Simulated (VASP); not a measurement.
# ZrH (Cccm) in VASP: single point with PBE

Aim: the single point of ZrH with PBE.

All numbers are computed with VASP 6.6.1; they aren't measurements. Logs are shortened: lines on timing, memory, paths and dates and some standing lists are left out, and cuts for length are marked.

### 1 The structure

Symmetry: Cccm, No. 66, orthorhombic system. The conventional cell has a = 4.549 Å, b = 4.614 Å, c = 5.001 Å, α = 90.00°, β = 90.00°, γ = 90.00°. Zr (site symmetry 2/m) has 4 H at 2.05 Å as nearest neighbours. Around Zr (site symmetry 2/m) lie 4 H at 2.05 Å. Around H (site symmetry 222) lie 4 Zr at 2.05 Å.

The cell was built by a generator and needn't be a form met in nature.

### 2 Single point, PBE

File INCAR:

```
SYSTEM = ZrH
  ALGO = Fast
  EDIFF = 1E-5
  ENCUT = 520
  GGA = PE
  ISIF = 2
  ISMEAR = 0
  LASPH = .True.
  LCHARG = .False.
  LREAL = Auto
  LWAVE = .False.
  NELM = 80
  PREC = Normal
  SIGMA = 0.15
```

File KPOINTS:

```
k-points
0
Gamma
  4 7 5
  0 0 0
```

File POSCAR:

```
ZrH
1.0
    4.5485200000     -4.6137800000      0.0000000000
    2.2742600000      2.3068900000      0.0000000000
    0.0000000000      0.0000000000      5.0010400000
Zr H
4 4
Direct
    0.2500000000      0.0000000000      0.0000000000
    0.7500000000      0.0000000000      0.0000000000
    0.0000000000      0.5000000000      0.5000000000
    0.5000000000      0.5000000000      0.5000000000
    0.0000000000      0.0000000000      0.2500000000
    0.5000000000      0.0000000000      0.2500000000
    0.0000000000      0.0000000000      0.7500000000
    0.5000000000      0.0000000000      0.7500000000
```

Potentials or basis: VASP PAW PBE potentials, release 64 (Zr_sv, H).

Command:

```sh
$ cat potpaw_PBE.64/Zr_sv/POTCAR potpaw_PBE.64/H/POTCAR > POTCAR
$ mpirun -np 1 vasp_std > vasp.out
```

OUTCAR:

```text
SYSTEM = ZrH
   EDIFF = 1E-5
   ENCUT = 520
   GGA = PE
   ISIF = 2
   ISMEAR = 0
   LASPH = .True.
   LREAL = Auto
   NELM = 80
   PREC = Normal

 ion  position               nearest neighbor table
   1  0.250  0.000  0.000-   5 2.05   6 2.05   7 2.05   8 2.05   2 3.24   2 3.24   4 3.38   3 3.38
                             3 3.38   4 3.38   4 3.40   3 3.40   4 3.40   3 3.40
   2  0.750  0.000  0.000-   5 2.05   6 2.05   7 2.05   8 2.05   1 3.24   1 3.24   3 3.38   4 3.38
                             4 3.38   3 3.38   4 3.40   3 3.40   4 3.40   3 3.40
   3  0.000  0.500  0.500-   5 2.05   7 2.05   5 2.05   7 2.05   4 3.24   4 3.24   1 3.38   1 3.38
                             2 3.38   2 3.38   1 3.40   1 3.40   2 3.40   2 3.40
   4  0.500  0.500  0.500-   6 2.05   8 2.05   6 2.05   8 2.05   3 3.24   3 3.24   2 3.38   2 3.38
                             1 3.38   1 3.38   1 3.40   2 3.40   2 3.40   1 3.40
   5  0.000  0.000  0.250-   1 2.05   2 2.05   3 2.05   3 2.05
   6  0.500  0.000  0.250-   1 2.05   2 2.05   4 2.05   4 2.05
   7  0.000  0.000  0.750-   1 2.05   2 2.05   3 2.05   3 2.05
   8  0.500  0.000  0.750-   1 2.05   2 2.05   4 2.05   4 2.05

  Warning from LATTYP: Monoclinic adjustment (A1->A3, A2->A1, A3->A2)!
  LATTYP: Found a simple monoclinic cell.
 ALAT       =     3.2394443998
 B/A-ratio  =     1.5437955966
 C/A-ratio  =     2.0000000000
 COS(beta)  =    -0.0142446087

  Lattice vectors:

 A1 = (   2.2742600000,   2.3068900000,   0.0000000000)
 A2 = (   0.0000000000,   0.0000000000,   5.0010400000)
 A3 = (   4.5485200000,  -4.6137800000,   0.0000000000)

Analysis of symmetry for initial positions (statically):
=====================================================================
 Subroutine PRICEL returns following result:

  LATTYP: Found a base centered orthorhombic cell.
 ALAT       =     4.5485200000
 B/A-ratio  =     1.0143475240
 C/A-ratio  =     1.0994873058

  Lattice vectors:

 A1 = (   2.2742600000,  -2.3068900000,   0.0000000000)
 A2 = (   2.2742600000,   2.3068900000,   0.0000000000)
 A3 = (   0.0000000000,   0.0000000000,   5.0010400000)

   2 primitive cells build up your supercell.

 Routine SETGRP: Setting up the symmetry group for a
 simple monoclinic supercell.

 Subroutine GETGRP returns: Found  4 space group operations
 (whereof  4 operations were pure point group operations)
 out of a pool of  4 trial point group operations.

The static configuration has the point symmetry C_2h.

Analysis of symmetry for dynamics (positions and initial velocities):
=====================================================================
 Subroutine PRICEL returns following result:

  LATTYP: Found a base centered orthorhombic cell.
 ALAT       =     4.5485200000
 B/A-ratio  =     1.0143475240
 C/A-ratio  =     1.0994873058

  Lattice vectors:

 A1 = (   2.2742600000,  -2.3068900000,   0.0000000000)
 A2 = (   2.2742600000,   2.3068900000,   0.0000000000)
 A3 = (   0.0000000000,   0.0000000000,   5.0010400000)

   2 primitive cells build up your supercell.

 Routine SETGRP: Setting up the symmetry group for a
 simple monoclinic supercell.

 Subroutine GETGRP returns: Found  4 space group operations
 (whereof  4 operations were pure point group operations)
 out of a pool of  4 trial point group operations.

The dynamic configuration has the point symmetry C_2h.

 Subroutine INISYM returns: Found  4 space group operations
 (whereof  4 operations are pure point group operations),
 and found     2 'primitive' translations

----------------------------------------------------------------------------------------

                                     Primitive cell

  volume of cell :      52.4756

  direct lattice vectors                    reciprocal lattice vectors
     2.274260000 -2.306890000  0.000000000     0.219851732 -0.216742021  0.000000000
     2.274260000  2.306890000  0.000000000     0.219851732  0.216742021  0.000000000
     0.000000000  0.000000000  5.001040000     0.000000000  0.000000000  0.199958409

  length of vectors
     3.239444400  3.239444400  5.001040000     0.308726234  0.308726234  0.199958409

  position of ions in fractional coordinates (direct lattice)
     0.500000000  0.000000000  0.000000000
     0.000000000  0.500000000  0.500000000
     0.000000000  0.000000000  0.250000000
     0.000000000  0.000000000  0.750000000

  ion indices of the primitive-cell ions
   primitive index   ion index
                 1           1
                 2           3
                 3           5
                 4           7

----------------------------------------------------------------------------------------

 KPOINTS: k-points

Automatic generation of k-mesh.
 Grid dimensions read from file:
 generate k-points for:    4    7    5

 Generating k-lattice:

  Cartesian coordinates                     Fractional coordinates (reciprocal lattice)
     0.027481466 -0.027092753  0.000000000     0.250000000  0.000000000  0.000000000
     0.031407390  0.030963146  0.000000000     0.000000000  0.142857143  0.000000000
     0.000000000  0.000000000  0.039991682     0.000000000  0.000000000  0.200000000

  Length of vectors
     0.038590779  0.044103748  0.039991682

  Shift w.r.t. Gamma in fractional coordinates (k-lattice)
     0.000000000  0.000000000  0.000000000

 Subroutine IBZKPT returns following result:
 ===========================================

 Found     45 irreducible k-points:

 Following reciprocal coordinates:
            Coordinates               Weight
  0.000000  0.000000  0.000000      1.000000
  0.250000 -0.000000  0.000000      2.000000
  0.500000 -0.000000  0.000000      1.000000
 -0.000000  0.142857  0.000000      2.000000
  0.250000  0.142857  0.000000      2.000000
  0.500000  0.142857  0.000000      2.000000
[... 16 lines left out ...]
  0.000000  0.285714  0.200000      4.000000
  0.250000  0.285714  0.200000      4.000000
 [... further k-points ...]
   k-points           NKPTS =     45   k-points in BZ     NKDIM =     45   number of bands    NBANDS=     31
   number of dos      NEDOS =    301   number of ions     NIONS =      8
   total plane-waves  NPLWV =  18144
   dimension x,y,z NGX =    36 NGY =   18 NGZ =   28
   dimension x,y,z NGXF=    72 NGYF=   36 NGZF=   56
   ions per type =               4   4
   NGX,Y,Z   is equivalent  to a cutoff of   9.24,  9.24,  9.31 a.u.
   NGXF,Y,Z  is equivalent  to a cutoff of  18.47, 18.47, 18.62 a.u.
 SYSTEM =  ZrH
   PREC   = normal    normal or accurate (medium, high low for compatibility)
   ISTART =      0    job   : 0-new  1-cont  2-samecut
   ICHARG =      2    charge: 1-file 2-atom 10-const
   ISPIN  =      1    spin polarized calculation?
   LNONCOLLINEAR =      F non collinear calculations
   LSORBIT =      F    spin-orbit coupling
   LASPH  =      T    aspherical Exc in radial PAW
   ENCUT  =  520.0 eV  38.22 Ry    6.18 a.u.  12.05  6.02  9.30*2*pi/ulx,y,z
   NELM   =     80;   NELMIN=  2; NELMDL= -5     # of ELM steps
   EDIFF  = 0.1E-04   stopping-criterion for ELM
   LREAL  =      T    real-space projection
   EDIFFG = 0.1E-03   stopping-criterion for IOM
   NSW    =      0    number of steps for IOM
   IBRION =     -1    ionic relax: 0-MD 1-quasi-New 2-CG
   NFREE  =      0    steps in history (QN), initial steepest desc. (CG)
   ISIF   =      2    stress and relaxation
   ISYM   =      2    0-nonsym 1-usesym 2-fastsym
   POTIM  = 0.5000    time-step for ionic-motion
   TEBEG  =    0.0;   TEEND  =   0.0 temperature during run
   PSTRESS=    0.0 pullay stress
   NELECT =      52.0000    total number of electrons
   NUPDOWN=      -1.0000    fix difference up-down
   EMIN   =  10.00;   EMAX   =-10.00  energy-range for DOS
   EFERMI =   0.00;   METHOD = LEGACY
   ISMEAR =     0;   SIGMA  =   0.15  broadening in eV -4-tet -1-fermi 0-gaus
   EFERMI_NEDOS =   21; number of points for ismear=-14 and -15
   IALGO  =     68    algorithm
   IMIX   =      4    mixing-type and parameters
     AMIX     =   0.40;   BMIX     =  1.00
     AMIX_MAG =   1.60;   BMIX_MAG =  1.00
  volume/ion in A,a.u.               =      13.12        88.53
  Fermi-wavevector in a.u.,A,eV,Ry     =   1.295429  2.448005 22.832419  1.678135
  Thomas-Fermi vector in A             =   2.426949
   LORBIT       =      0    0 simple, 1 ext, 2 COOP (PROOUT), +10 PAW based schemes
   GGA     = PE    functional components
   LHFCALC =     F    Hartree Fock is set to
   AEXX    =    0.0000 exact exchange contribution
   IVDW    =     0    specifies the selected vdW correction
   LEPSILON=     F    determine dielectric tensor
   LRPA    =     F    only Hartree local field effects (RPA)
 non-spin polarized calculation
 RMM-DIIS sequential band-by-band and
 Gauss-broadening in eV      SIGMA  =   0.15
  energy-cutoff  :      520.00
  volume of cell :      104.95
 maximum number of plane-waves:      2852
   NGX = 25   NGY = 13   NGZ = 19

 number of electron      51.9999966 magnetization

 Free energy of the ion-electron system (eV)
  ---------------------------------------------------
  ext. energy  EPLUGINS =         0.00000000
  ---------------------------------------------------
  free energy    TOTEN  =       -51.09054852 eV

  energy without entropy =      -51.04591879  energy(sigma->0) =      -51.06823366

 E-fermi :   8.1616     XC(G=0): -10.9946

 val. band max:        8.1612108311   @ k =   0.0000   0.0000   0.0000
 cond. band min:       8.1722605701   @ k =   0.0000   0.4286   0.0000
 fundamental gap:      0.0110497390
 Fermi energy:         8.1615668713

 k-point     1 :       0.0000    0.0000    0.0000
  band No.  band energies     occupation
      1     -40.8093      2.00000
      2     -40.7250      2.00000
      3     -40.7090      2.00000
      4     -40.7076      2.00000
      5     -19.1658      2.00000
      6     -19.1618      2.00000
[... 23 lines left out ...]
     30       9.8631      0.00000
     31      10.3152      0.00000

 k-point     2 :       0.2500   -0.0000    0.0000
  band No.  band energies     occupation
      1     -40.7994      2.00000
      2     -40.7435      2.00000
      3     -40.7064      2.00000
      4     -40.7017      2.00000
      5     -19.1321      2.00000
      6     -19.0906      2.00000
[... 740 lines left out ...]
 k-point    24 :       0.2500    0.2857    0.2000
  band No.  band energies     occupation
      1     -40.7502      2.00000
      2     -40.7095      2.00000
      3     -40.7035      2.00000
      4     -40.6843      2.00000
      5     -19.1406      2.00000
      6     -19.0610      2.00000
[... 23 lines left out ...]
     30      10.1433      0.00000
     31      10.2238      0.00000

 [... further k-points ...]
[... 5 lines left out ...]
  --------------------------------------------------------------------------------------
  -------------------------------------------------------------------------------------
  Total        0.2070410      0.0761532     -0.1397826      0.0017744      0.0000000      0.0000000
  in kB        3.1606731      1.1625496     -2.1339115      0.0270871      0.0000000      0.0000000
  external PRESSURE =       0.7297704 kB  Pullay stress =       0.0000000 kB

 VOLUME and BASIS-vectors are now :
 -----------------------------------------------------------------------------
  energy-cutoff  :      520.00
  volume of cell :      104.95
      direct lattice vectors                 reciprocal lattice vectors
     4.548520000 -4.613780000  0.000000000     0.109925866 -0.108371010  0.000000000
     2.274260000  2.306890000  0.000000000     0.219851732  0.216742021  0.000000000
     0.000000000  0.000000000  5.001040000     0.000000000  0.000000000  0.199958409

 POSITION                                       TOTAL-FORCE (eV/Angst)
 -----------------------------------------------------------------------------------
      1.13713     -1.15345      0.00000         0.000000     -0.000000      0.000000
      3.41139     -3.46034      0.00000         0.000000     -0.000000      0.000000
      1.13713      1.15345      2.50052         0.000000     -0.000000      0.000000
      3.41139     -1.15345      2.50052         0.000000     -0.000000      0.000000
      0.00000      0.00000      1.25026         0.000000     -0.000000      0.000728
      2.27426     -2.30689      1.25026         0.000000      0.000000      0.000728
      0.00000      0.00000      3.75078         0.000000      0.000000     -0.000728
      2.27426     -2.30689      3.75078        -0.000000      0.000000     -0.000728
 -----------------------------------------------------------------------------------
    total drift:                                0.000000      0.000000      0.000000

  FREE ENERGIE OF THE ION-ELECTRON SYSTEM (eV)
  ---------------------------------------------------
  free  energy   TOTEN  =       -51.0905485248 eV

  energy  without entropy=      -51.0459187881  energy(sigma->0) =      -51.06823366
```

Run time: 60 s. Hardware: 1 thread of AMD EPYC 9R45 (Zen 5), shared host; peak memory 0.17 GiB.

What came out:

```
Free energy            : -51.0905 eV
Pressure               : 0.1 GPa
Band gap on the k mesh : none (metal or under the smearing width)
```

The «fundamental gap» in VASP's log is the distance between the sampled levels on either side of the Fermi energy, which even a metal has on a finite mesh.

Checking the settings:

There is a warning in the output of the VASP run above:

```
You have a (more or less) 'small supercell' and for smaller cells
it is recommended to use the reciprocal-space projection scheme!
The real-space optimization is not efficient for small cells and it
is also less accurate ...
Therefore, set LREAL=.FALSE. in the INCAR file.
```

LREAL = Auto evaluates the projectors on a real-space grid. That approximation is meant to save time in large cells, and LREAL = .FALSE. avoids its error.

The run was repeated with this line in the INCAR, all else as before:

```
LREAL = .FALSE.
```

The warning no longer appears.

|  | first run | second run |
| --- | --- | --- |
| energy per atom, σ → 0 (eV) | -6.3835 | -6.3832 |
| pressure (GPa) | 0.07 | 0.07 |
| largest force on an atom (eV/Å) | 0.001 | 0.001 |

Here the values hardly move, which could only be known by checking.

Both runs used VASP 6.6.1, the later one in a build with local bug fixes. The second took 93 s on one core of an Intel Xeon Platinum 8375C, on a shared host.
